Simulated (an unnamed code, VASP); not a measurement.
# WS2 (Tungstenite) in two plane-wave programs, part 2 of 2

Aim: how closely do two programs agree when they are given the same cell, functional and k mesh? The cell is taken from a series of runs on this material, whose earlier steps may have relaxed, scaled, displaced or heated it; both programs get it as it stands.

VASP 6.6.1 and the unnamed code.

So far: The structure; VASP: G0W0 gap, HSE06 form with 15 % exact exchange, screening 0.2078 1/A with an exact-exchange share of 0.15.

## 3. The unnamed code: G0W0 gap, HSE06 form with 15 % exact exchange, screening 0.2078 1/A with an exact-exchange share of 0.15

Level of this step: the unnamed code beside VASP: G0W0 on Kohn-Sham DFT, plane waves, HSE06 form with 15 % exact exchange, screening 0.2078 1/A (unnamed code).

The unnamed code runs on its PAW soft_1 files.

The same cell, functional and mesh now go to the unnamed code, which takes its cutoff from its data sets.

File input.yaml:

```yaml
crystal:
  lattice:
    - [3.1532, 0.0, 0.0]
    - [-1.5766, 2.7307513032, 0.0]
    - [0.0, 0.0, 12.323]
  atoms:
    - { symbol: W, position: [0.3333333333, 0.6666666667, 0.25] }
    - { symbol: W, position: [0.6666666667, 0.3333333333, 0.75] }
    - { symbol: S, position: [0.3333333333, 0.6666666667, 0.6225] }
    - { symbol: S, position: [0.6666666667, 0.3333333333, 0.1225] }
    - { symbol: S, position: [0.3333333333, 0.6666666667, 0.8775] }
    - { symbol: S, position: [0.6666666667, 0.3333333333, 0.3775] }
kpoints:
  mp_grid: { grid: [6, 6, 2] }
hamiltonian:
  xc:
    exchange: pbe
    correlation: pbe
    exx: { coeff: 0.15, omega: 0.2078 }
  pseudopotentials: { kind: paw, paw: { folder: soft_1 } }
scf:
  occupations: { method: fixed }
gw:
  n_empty_bands: 442
  ecut_chi: 150.0
  qp_bands: [v2, c2]
  qp_kpoints: band_edges
  screening: { model: contour_deformation }
```

Run with:

```sh
$ dft run input.yaml --threads 4 --pin off --max-ram 138240MiB --backend cuda --events-out ev --progress --plain --runs-dir out --devices 1 --max-vram 26GiB
```

Numbers of over 12 decimals in the logs are rounded to 6 here.

The program printed:

```text
GPUs: using 1 of 1 available (devices: 1).
Engine: dft, x86_64-unknown-linux-gnu
Pseudopotentials: kind: paw
Pseudopotential: W, paw, valence charge 14, recommended cutoff 420 eV (normal), soft_1/W.paw
Pseudopotential: S, paw, valence charge 6, recommended cutoff 420 eV (normal), soft_1/S.paw
Functional definition: unnamed
  parameter a_1 = 0.15
  parameter omega_1 = 0.2078/angstrom
  exchange = pbe_x + (-a_1)*pbe_x_sr(omega_1) + a_1*exact_x_sr(omega_1)
  correlation = pbe_c
davidson cushion auto → on  (no smearing: the cushion is to keep the highest requested band from converging to the state above it; pin scf.eigensolver.cushion to override)
device memory: the entry about to start is reckoned to put 1.1 GiB on a device that reports 47.0 GiB free (of which the cap on the GPU budget leaves the run 26.0 GiB)
GPU FFT provider: cuFFT
GPU libraries: cuBLAS 13.8.2, cuFFT 12.4.0, cuSOLVER 12.3.4
Crystal: 6 atoms, lattice volume = 106.108 Å³
Basis set: ecut = 420 eV, 2057 PW (Γ)
Bands: 32, of which v1, the nominal top of the filled ones, is band 26 counted from 1 (25 counted from 0)
Symmetry: 24 space group operations
Space group: P63/mmc (ITA 194), of the structure as read, at distance tolerance 4.7e-5 Å
k-points: 14 of 72
Non-local potential: W, projectors of the file, l = 0: 3, l = 1: 2, l = 2: 2, l = 3: 1
Non-local potential: S, projectors of the file, l = 0: 2, l = 1: 2, l = 2: 1
PAW form: soft (Blöchl's): semilocal exchange-correlation on the pseudo side does not see the compensation charge
PAW frozen core: W, regenerated for the run's functional, and the local potential with it (the file was generated under x = pbe(κ = 0.804, μ = 0.219515), c = pbe(β = 0.066725))
PAW frozen core: S, regenerated for the run's functional, and the local potential with it (the file was generated under x = pbe(κ = 0.804, μ = 0.219515), c = pbe(β = 0.066725))
PAW one-centre angular grid: W, 590 points (default); XC on 64 Gauss nodes
PAW one-centre angular grid: S, 110 points (default); XC on 64 Gauss nodes
Initial density: superposition of atomic densities (chi_scale 0.1, normalization cell, long waves kept (reshape's long-wave potential 0.03 eV rms))
Initial wavefunctions: pseudopotential atomic-orbital guess
GPU buffer pool allocated for 51840 grid points (all kernels)
GPU transforms: local potential and band sums: pruned to the plane-wave sphere, on 24×24×90
Functional: x = pbe(κ = 0.804, μ = 0.219515), c = pbe(β = 0.066725), warm-up for x = pbe(κ = 0.804, μ = 0.219515) + 0.15 (exact − pbe) at short range (hse, ω = 0.2078 Å⁻¹), c = pbe(β = 0.066725)
SCF iter   1: F=—  HF=-24385.675343 eV  |F-HF|=—  |Δ(HF+E_count)|=         —  Δρ=4.21e-2  dr2=2.85e0  ethr=1.00e-1  ⟨swp⟩=3.9  Hψ=1368  notcnv=0
preconditioner: auto → none  [insulator: Δε(μ)=0.942 eV  Ē_g=8.644 eV  n_scr=26 (ndim 8)  ℏωp=21.6 eV  f_vac=0.001]
SCF iter   2: F=—  HF=-24385.199676 eV  |F-HF|=—  |Δ(HF+E_count)|=   4.76e-1  Δρ=2.50e-2  dr2=1.72e0  ethr=5.49e-3  ⟨swp⟩=4.1  Hψ=1302  notcnv=0  defer=2
SCF iter   3: F=—  HF=-24385.130338 eV  |F-HF|=—  |Δ(HF+E_count)|=   6.93e-2  Δρ=2.05e-2  dr2=1.30e0  ethr=3.30e-3  ⟨swp⟩=3.6  Hψ=1189  notcnv=0  defer=1
SCF iter   4: F=—  HF=-24384.943378 eV  |F-HF|=—  |Δ(HF+E_count)|=   1.87e-1  Δρ=8.69e-3  dr2=1.37e-1  ethr=2.50e-3  ⟨swp⟩=2.2  Hψ=997  notcnv=0
iter 5 solved again at ethr=5.61e-6 eV; its pass at ethr=2.64e-4 eV (dr2=2.91e-3 eV) is discarded
SCF iter   5: F=—  HF=-24384.926206 eV  |F-HF|=—  |Δ(HF+E_count)|=   1.72e-2  Δρ=1.77e-3  dr2=2.91e-3  ethr=5.61e-6  ⟨swp⟩=3.4  Hψ=2215  notcnv=0
SCF iter   6: F=-24384.925903 eV  HF=-24384.925932 eV  |F-HF|=2.99e-5  |Δ(HF+E_count)|=   2.73e-4  Δρ=3.16e-4  dr2=8.03e-5  ethr=5.59e-6  ⟨swp⟩=2.2  Hψ=997  notcnv=0
SCF 1 stopped early in 6 iterations: F = -24384.925903 eV  dr2 = 8.03e-5
  greatest PAW one-centre occupation: 0.999 electrons in one spin orbital (limit 2), on the W atom at site 1 (counted from 0), in its partial waves of l = 0
device memory: the entry about to start is reckoned to put 1.7 GiB (of the 1.8 GiB reckoned in all, the device holds 0.1 GiB already) on a device that reports 47.0 GiB free (of which the cap on the GPU budget leaves the run 25.9 GiB)
GPU FFT provider: cuFFT
GPU libraries: cuBLAS 13.8.2, cuFFT 12.4.0, cuSOLVER 12.3.4
Initial density: handed on by an earlier stage of this run
Initial wavefunctions: those handed on with the density
GPU buffer pool allocated for 51840 grid points (all kernels)
GPU transforms: local potential and band sums: pruned to the plane-wave sphere, on 24×24×90
Functional: x = pbe(κ = 0.804, μ = 0.219515) + 0.15 (exact − pbe) at short range (hse, ω = 0.2078 Å⁻¹), c = pbe(β = 0.066725)
[...]
Frozen-core exchange: fock
SCF iter   1: F=—  HF=-24387.283730 eV  |F-HF|=—  |Δ(HF+E_count)|=         —  Δρ=2.28e-5  dr2=5.49e-7  ethr=9.41e-8  ⟨swp⟩=3.0  Hψ=1024  notcnv=0
preconditioner: auto → none  [insulator: Δε(μ)=1.284 eV  Ē_g=9.319 eV  n_scr=26 (ndim 8)  ℏωp=21.6 eV  f_vac=0.014]
iter 2 solved again at ethr=8.68e-11 eV; its pass at ethr=9.19e-10 eV (dr2=4.52e-8 eV) is discarded
SCF iter   2: F=-24387.283730 eV  HF=-24387.283730 eV  |F-HF|=3.49e-8  |Δ(HF+E_count)|=   8.03e-8  Δρ=9.80e-6  dr2=5.47e-8  ethr=8.68e-11  ⟨swp⟩=2.0  Hψ=2212  notcnv=0
SCF 3 converged in 2 iterations: F = -24387.283730 eV  dr2 = 5.47e-8
[...]
Exchange-term sweep: 11 of 14 (spin, k) points
Exchange-term sweep: 12 of 14 (spin, k) points
Exchange-term sweep: 13 of 14 (spin, k) points
Exchange-term sweep: 14 of 14 (spin, k) points
G₀W₀ screening: q 1/14
[... further progress lines ...]
hybrid SCF converged: 2 outer / 7 inner (+6 warm-up), last move |dexx| = 9.65e-8 eV, tail = 1.14e-7 eV
Stability not checked: this state was not tested for a lower state beside it, because the functional holds exact exchange (a hybrid, or Hartree-Fock), whose exchange loop this test does not read (fock_operator; see scf.lower_state_search)
Free energy (F): -24387.283730 eV
Frozen-core exchange: fock
Harris-Foulkes:  -24387.283730 eV  (|F-HF|=3.49e-8)
Internal energy: -24387.283730 eV  (E = F + TS)
E sigma→0 (E₀):  -24387.283730 eV
Fermi energy:    11.529327 eV
--- Per-component energies (eV) ---
  E_band       = -426.194898
  E_kinetic    = 1267.496346
  E_local      = -3390.558392  (includes V_loc(G=0)·N_el)
  E_nonlocal   = 89.109141
  E_hartree    = 1407.915402
  E_xc         = -784.929774
  E_vxc        = -699.497857  (∫ρ·V_xc dr)
  E_exx        = -76.070435  (= α·E_x^exact, valence–valence)
  E_paw        = -19621.727726  (= ΣΔE_a)
  E_vpaw       = -356.443222  (= ΣTr[D̂ρ^β])
  E_aug_tail   = 0.000307  (compensation charges beyond the density's cutoff)
  E_ewald      = -3274.764942
  E_core_change = -3.753658  (= ΣΔE_core)
  E_smearing   = -0.000000  (= −TS)
  E_closure    = -0.000000  (closes the sum)
  Σ components = -24387.283730   (vs F -24387.283730, Δ=0.00e0)
--- Band table (eV; the first three rows and the last of 14) ---
  k-point 0: bands = [... 22 lower, 9.1840, 9.8310, 10.2357, 11.5293, 14.2499, 14.2499, 14.2613]
  k-point 1: bands = [... 22 lower, 9.1547, 9.1547, 11.1803, 11.1803, 14.2391, 14.2391, 14.2391]
  k-point 2: bands = [... 22 lower, 9.0003, 9.8874, 10.1805, 10.6333, 13.4451, 13.8956, 14.1074]
  k-point 13: bands = [... 22 lower, 8.1348, 8.1348, 10.8511, 10.8511, 13.1075, 13.1075, 14.5447]
  guard bands above this table: 3 of the run's 32 bands. The solve was not asked for them (output.publish_guard_bands: true or output.eigenvalues: true publishes all)
--- G₀W₀: contour deformation, 7 samples at zero and on the imaginary axis and 1 off it, 72 q-points, 442 empty bands' worth ---
  eigenvalues of the whole cell's RPA ε∞ on this k-mesh (on a slab, of 1 + 4πα/V) = 5.3027, 12.1051, 12.1051; static W/v taken at q = 0 is 0.086771
  bands read: the sum over 468 bands ends inside a degenerate multiplet in 3 slots, whose members it reads at an even weight; the widest, k=1: bands 467 to 470 (counted from 1) at 2/4 each
  gw.qp_kpoints: band_edges: 10 of 14 stored k-points solved, in 1 pass; an edge of the gap read off the rows below is read off those points alone
    valence top: of the k-points left out ik 6 came nearest to being solved in a further pass, in band 26 (counted from 1, as in the quasiparticle table): it holds the edge there only if its correction is more favourable than any solved in that band by at least 1.630 eV; those differ by 0.056 eV
    conduction bottom: of the k-points left out ik 4 came nearest to being solved in a further pass, in band 27 (counted from 1, as in the quasiparticle table): it holds the edge there only if its correction is more favourable than any solved in that band by at least 0.722 eV; those differ by 0.092 eV
    ik  band        ε_KS         Σx   Σc(E_QP)       V_xc       Z   E_QP_lin       E_QP  E_QP is
     0    25     10.2357   -18.2767     0.9337   -17.1812  0.7670    10.0736    10.0740  root
     0    26     11.5293   -19.4983     0.4458   -18.9021  0.7718    11.3787    11.3790  root
     0    27     14.2499   -13.6532    -4.3180   -18.1148  0.7727    14.3938    14.3936  root
     0    28     14.2499   -13.6532    -4.3180   -18.1148  0.7727    14.3938    14.3936  root
     1    25     11.1803   -19.2004     0.6883   -18.3449  0.7720    11.0128    11.0131  root
     1    26     11.1803   -19.2004     0.6883   -18.3449  0.7720    11.0128    11.0131  root
     1    27     14.2391   -13.6216    -4.2860   -18.0428  0.7718    14.3745    14.3743  root
     1    28     14.2391   -13.6216    -4.2860   -18.0428  0.7718    14.3745    14.3743  root
     2    25     10.1805   -18.8505     1.0131   -17.7015  0.7660    10.0444    10.0447  root
     2    26     10.6333   -19.1747     0.8292   -18.2026  0.7695    10.4901    10.4904  root
     2    27     13.4451   -13.1734    -3.9714   -17.1977  0.7748    13.4981    13.4980  root
     2    28     13.8956   -13.9734    -4.0392   -18.1052  0.7662    13.9883    13.9882  root
     3    25     10.5529   -19.2060     0.9360   -18.1213  0.7691    10.4040    10.4043  root
     3    26     10.5529   -19.2060     0.9360   -18.1213  0.7691    10.4040    10.4043  root
     3    27     13.7463   -13.5202    -4.0875   -17.6792  0.7714    13.8180    13.8179  root
     3    28     13.7463   -13.5202    -4.0875   -17.6792  0.7714    13.8180    13.8179  root
     8    25      9.8768   -19.4902     1.1800   -18.1867  0.7637     9.7532     9.7534  root
     8    26      9.9033   -19.5148     1.1540   -18.2493  0.7631     9.7916     9.7918  root
     8    27     12.8138   -12.8601    -3.7662   -16.6828  0.7821    12.8704    12.8703  root
     8    28     13.7161   -14.0660    -4.1890   -18.3621  0.7688    13.8233    13.8231  root
     9    25      9.8959   -19.5108     1.1650   -18.2276  0.7635     9.7775     9.7778  root
     9    26      9.8959   -19.5108     1.1650   -18.2276  0.7635     9.7775     9.7778  root
     9    27     13.2358   -13.3907    -3.9464   -17.4182  0.7777    13.3170    13.3169  root
     9    28     13.2358   -13.3907    -3.9464   -17.4182  0.7777    13.3170    13.3169  root
[...]
12    25     10.7537   -18.5961     0.5112   -17.9245  0.7746    10.5930    10.5933  root
    12    26     10.9706   -19.0784     0.4258   -18.5072  0.7744    10.8251    10.8253  root
    12    27     13.1073   -15.6428    -3.8784   -19.6661  0.7723    13.2524    13.2521  root
    12    28     13.1073   -15.6428    -3.8784   -19.6661  0.7723    13.2524    13.2521  root
    13    25     10.8511   -18.7824     0.4658   -18.1627  0.7747    10.6969    10.6972  root
    13    26     10.8511   -18.7824     0.4658   -18.1627  0.7747    10.6969    10.6972  root
    13    27     13.1075   -15.6478    -3.8783   -19.6712  0.7723    13.2527    13.2524  root
    13    28     13.1075   -15.6478    -3.8783   -19.6712  0.7723    13.2527    13.2524  root
```

Elapsed: 55 s, on 1 × NVIDIA H100 80GB HBM3 (shared by up to 3 runs) with 4 threads of AMD EPYC 7R13 (Zen 3), shared host; peak memory 2.1 GiB.

Reading the cycles: dr2 is the Hartree energy of the density residual (eV), the measure of convergence; HF is the Harris–Foulkes estimate of the energy, which meets the free energy F at convergence.

## 4. Comparison

Known differences besides the potentials themselves: exact exchange at q = 0 is treated differently, which shows on coarse meshes; VASP keeps PBE cores, the unnamed code makes them for the functional; fixed occupations in the unnamed code, narrow Gaussian smearing in VASP; the cutoff is 420 eV in the unnamed code and 340 eV in VASP; the unnamed code integrates over frequency by contour deformation, VASP on a grid of NOMEGA points; the unnamed code's G0W0 levels solve the quasiparticle equation, VASP's are linearised. Total energies have different zeros and are not compared.

The two programs side by side:

```
                   quantity  unnamed  VASP  difference
  G0W0 gap on the mesh (eV)    1.49  1.58       -0.09
Kohn-Sham gap under it (eV)    1.28  1.29        0.00
```

VASP's log warns that its frequency grid doesn't suit quasiparticle energies on this mesh.

## 5. Summary of results

| Quantity | Value |
| --- | --- |
| difference in G0W0 gap on the mesh (G0W0 gap, HSE06 form with 15 % exact exchange, screening 0.2078 1/A with an exact-exchange share of 0.15) | -0.087 eV |

What this shows: The difference in G0W0 gap on the mesh is -0.087 eV (G0W0 gap, HSE06 form with 15 % exact exchange, screening 0.2078 1/A with an exact-exchange share of 0.15). How closely two codes agree says nothing of how well the functional describes the real material.

## Correction: the frequency grid was too coarse

The run discussed here is shown in an earlier part, not in this one.

One thing was left open. The log of VASP's G0W0 run says:

```text
 -----------------------------------------------------------------------------
|                                                                             |
|           W    W    AA    RRRRR   N    N  II  N    N   GGGG   !!!           |
|           W    W   A  A   R    R  NN   N  II  NN   N  G    G  !!!           |
|           W    W  A    A  R    R  N N  N  II  N N  N  G       !!!           |
|           W WW W  AAAAAA  RRRRR   N  N N  II  N  N N  G  GGG   !            |
|           WW  WW  A    A  R   R   N   NN  II  N   NN  G    G                |
|           W    W  A    A  R    R  N    N  II  N    N   GGGG   !!!           |
|                                                                             |
|     Automatic setting of frequency mesh for GW failed. Frequency mesh       |
|     properly not suitable for determining QP energies. Consider             |
|     increasing number of kpoints.                                           |
|                                                                             |
 -----------------------------------------------------------------------------
```

NOMEGA = 64 has to cover frequencies up to 240 eV, and near 10 eV its points are 0.75 eV apart. Its first step, 0.84 eV, is too large beside a starting gap of 1.29 eV. The warning suggests more k points, but the grid itself can be refined on the same mesh. A coarse grid also brings a wide broadening, because the default CSHIFT goes as OMEGAMAX/NOMEGA, and that shifts the quasiparticle levels.

The cure is more frequencies, with the end of the grid's dense part (OMEGAMAX) set by hand. CSHIFT is fixed as well, or the broadening would change with every grid. After a fresh ground state and empty bands, the GW step runs with these changes:

```diff
-NOMEGA = 64
+NOMEGA = 384
+MAXMEM = 1400
+OMEGAMAX = 30
+CSHIFT = 0.2
```

MAXMEM only caps each rank's memory. Started by `mpirun -np 8 vasp_std`, it gives these band edges in OUTCAR:

```text
 k-point   1 :       0.0000    0.0000    0.0000
  band No.  KS-energies  QP-energies   sigma(KS)   V_xc(KS)     V^pw_x(r,r')   Z            occupation Imag(sigma)
    ...
     26       7.6729       7.5556     -15.5184     -15.3668     -15.9722       0.7735       2.0000       0.0038
    ...
 k-point   5 :       0.1667    0.1667    0.0000
  band No.  KS-energies  QP-energies   sigma(KS)   V_xc(KS)     V^pw_x(r,r')   Z            occupation Imag(sigma)
    ...
     27       8.9592       9.0442     -13.5825     -13.6911      -9.8676       0.7821       0.0000      -0.0412
```

One finer run alone wouldn't show convergence, so it is part of a series:

| run | NOMEGA | OMEGAMAX (eV) | CSHIFT (eV) | spacing near 10 eV (eV) | grid warning | gap (eV) |
| --- | --- | --- | --- | --- | --- | --- |
| first run | 64 | default | default | 0.75 | yes | 1.578 |
| the same again | 64 | default | default | 0.75 | yes | 1.578 |
| test | 192 | 30 | 0.4 | 0.30 | no | 1.498 |
| test | 192 | 30 | 0.2 | 0.30 | no | 1.489 |
| rerun | 384 | 30 | 0.2 | 0.15 | no | 1.489 |

Doubling the grid from 192 to 384 points moves the gap by under 1 meV, and the warning is gone. Halving the broadening from 0.4 to 0.2 eV moves it by 10 meV. That leaves about 0.02 eV of doubt from the frequency integration. Differences are taken before rounding. The first run was on 8 MPI ranks of AMD EPYC 7R43 (Zen 3), shared host. The new runs used another build of VASP 6.6.1, on 8 MPI ranks of AMD EPYC (Zen 5) in a virtual machine, shared host.

The quasiparticle gap on this mesh is 1.49 eV, not 1.58 eV: the first grid put it 0.09 eV (6 %) too high. The GW correction to the starting gap is +0.20 eV in place of +0.29 eV. Any other number that rests on VASP's first quasiparticle levels is still that of the coarse grid. The reruns keep the bands, response cutoff and k mesh of the first, so they say nothing about convergence in those.

Beside the unnamed code, whose run is unchanged:

| quantity (eV) | unnamed code | VASP, first | VASP, rerun | difference, first | difference, rerun |
| --- | --- | --- | --- | --- | --- |
| G0W0 gap | 1.49 | 1.58 | 1.49 | -0.09 | 0.00 |

The two programs' G0W0 gaps were 0.09 eV apart, and now agree to 0.01 eV. Most of the first difference came from VASP's frequency grid.

[Lines on the potential files, build, host, timing and source positions are cut from VASP's logs without a mark.]

[Logs are printed without paths, hosts, clocks, repeated set-up lines and the standing remarks that a program may print on its own settings, such as how far it seeks lower states.]

[Hosts, paths, dates, database ids (printed as entryN), source tags and the programs' standing remarks are cut or masked in the printed files.]
